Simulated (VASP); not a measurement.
Crystal: Si2Sn3.

```
CELL_PARAMETERS angstrom
3.04326 0.00000 0.00000
-1.52163 2.63554 0.00000
0.00000 0.00000 14.28899
ATOMIC_POSITIONS crystal
Si 0.00000 0.00000 0.60000
Si 0.00000 0.00000 0.40000
Sn 0.00000 0.00000 0.80000
Sn 0.00000 0.00000 0.00000
Sn 0.00000 0.00000 0.20000
```

| Item | Value |
| --- | --- |
| Program | VASP 6.6.1 |
| Task | relaxation of cell and atoms |
| Functional | PBE |
| Potentials or basis | VASP PAW PBE potentials, release 64 (Si, Sn_d) |
| Cutoff | 600 eV |
| k mesh | 6 × 6 × 2 |
| Occupations | gaussian, width 0.1 eV |
| Spin | no spin polarisation |

At the start: pressure 4.4 GPa; volume 22.92 Å³/atom.

Question: Where does the relaxation end?

Answer: Over 19 steps the energy falls by 97.2 meV/atom and the volume is 24.03 Å³/atom (+4.8 %); space group P6/mmm (No. 191, to 0.1 Å) before and after.

Step by step:
| step | energy change (eV) | largest force (eV/Å) | pressure (GPa) | volume (Å³) |
| --- | --- | --- | --- | --- |
| 1 | 0.0000 | 1.1460 | 4.42 | 114.61 |
| 2 | -0.2184 | 0.4166 | -1.51 | 125.26 |
| 3 | -0.2403 | 0.5513 | -0.30 | 122.21 |
| 4 | -0.2408 | 0.5339 | -0.45 | 122.54 |
| 5 | -0.2954 | 0.4339 | -0.55 | 122.33 |
| 6 | -0.3791 | 0.2893 | -0.50 | 121.66 |
| 7 | -0.4116 | 0.1477 | 0.08 | 120.51 |
| 8 | -0.4148 | 0.0890 | 0.35 | 120.02 |
| 9 | -0.4182 | 0.0558 | 0.14 | 120.47 |
| 10 | -0.4216 | 0.0932 | -0.49 | 121.82 |
| 11 | -0.4239 | 0.1061 | -0.46 | 121.73 |
| 12 | -0.4279 | 0.1531 | -0.44 | 121.47 |
| 13 | -0.4679 | 0.4572 | -0.35 | 120.93 |
| 14 | -0.4663 | 0.1938 | -0.42 | 121.36 |
| 15 | -0.4712 | 0.2837 | -0.44 | 121.15 |
| 16 | -0.4785 | 0.2783 | -0.01 | 120.25 |
| 17 | -0.4790 | 0.2628 | 0.08 | 120.02 |
| 18 | -0.4840 | 0.1314 | 0.05 | 120.08 |
| 19 | -0.4858 | 0.0116 | 0.02 | 120.14 |

Final structure:
```yaml
crystal:
  lattice:
    - [3.08882, 0.00000, 0.00000]
    - [-1.54441, 2.67500, 0.00000]
    - [0.00000, 0.00000, 14.54060]
  atoms:
    - { symbol: Si, position: [0.00000, 0.00000, 0.58378] }
    - { symbol: Si, position: [0.00000, 0.00000, 0.41622] }
    - { symbol: Sn, position: [0.00000, 0.00000, 0.77791] }
    - { symbol: Sn, position: [0.00000, 0.00000, 0.00000] }
    - { symbol: Sn, position: [0.00000, 0.00000, 0.22209] }
```

Caveat: the k points lie up to 0.39 Å⁻¹ apart in the final cell; the highest band isn't always empty, so the run may have too few bands.

The PBE cell relaxation behind this (5 atoms in its input) needed 8.8 min (wall time) on one MPI rank of AMD EPYC 7R13 (Zen 3). Command: `mpirun -np 1 vasp_std > vasp.out`. The host was shared with other jobs.

Refining the calculation:

The output of the VASP run above holds a warning:

```
Your highest band is occupied at some k-points! Unless you are
performing a calculation for an insulator or semiconductor, without
unoccupied bands, you have included TOO FEW BANDS!! Please increase
the parameter NBANDS in file INCAR to ensure that the highest band
is unoccupied at all k-points. It is always recommended to include
a few unoccupied bands to accelerate the convergence of
molecular-dynamics runs (even for insulators or semiconductors),
since the presence of unoccupied bands improves wavefunction
prediction and helps to suppress 'band-crossings'.
```

With 30 bands the highest one wasn't always empty. A run without an empty band can't tell whether further states should be occupied, and if they should, its results are off.

So the calculation was run again with this line in the INCAR, and nothing else changed:

```
NBANDS = 42
```

The warning no longer appears.

|  | first run | second run |
| --- | --- | --- |
| relaxed volume per atom (Å³) | 24.03 | 24.04 |
| relaxed length of the first cell vector (Å) | 3.089 | 3.083 |
| relaxed length of the third cell vector (Å) | 14.541 | 14.605 |

Here the values hardly move, which could only be known by checking.

Both runs used VASP 6.6.1, the later one in a build with local bug fixes. The second took 7.1 min on one core of an Intel Xeon 6975P-C, on a shared host.
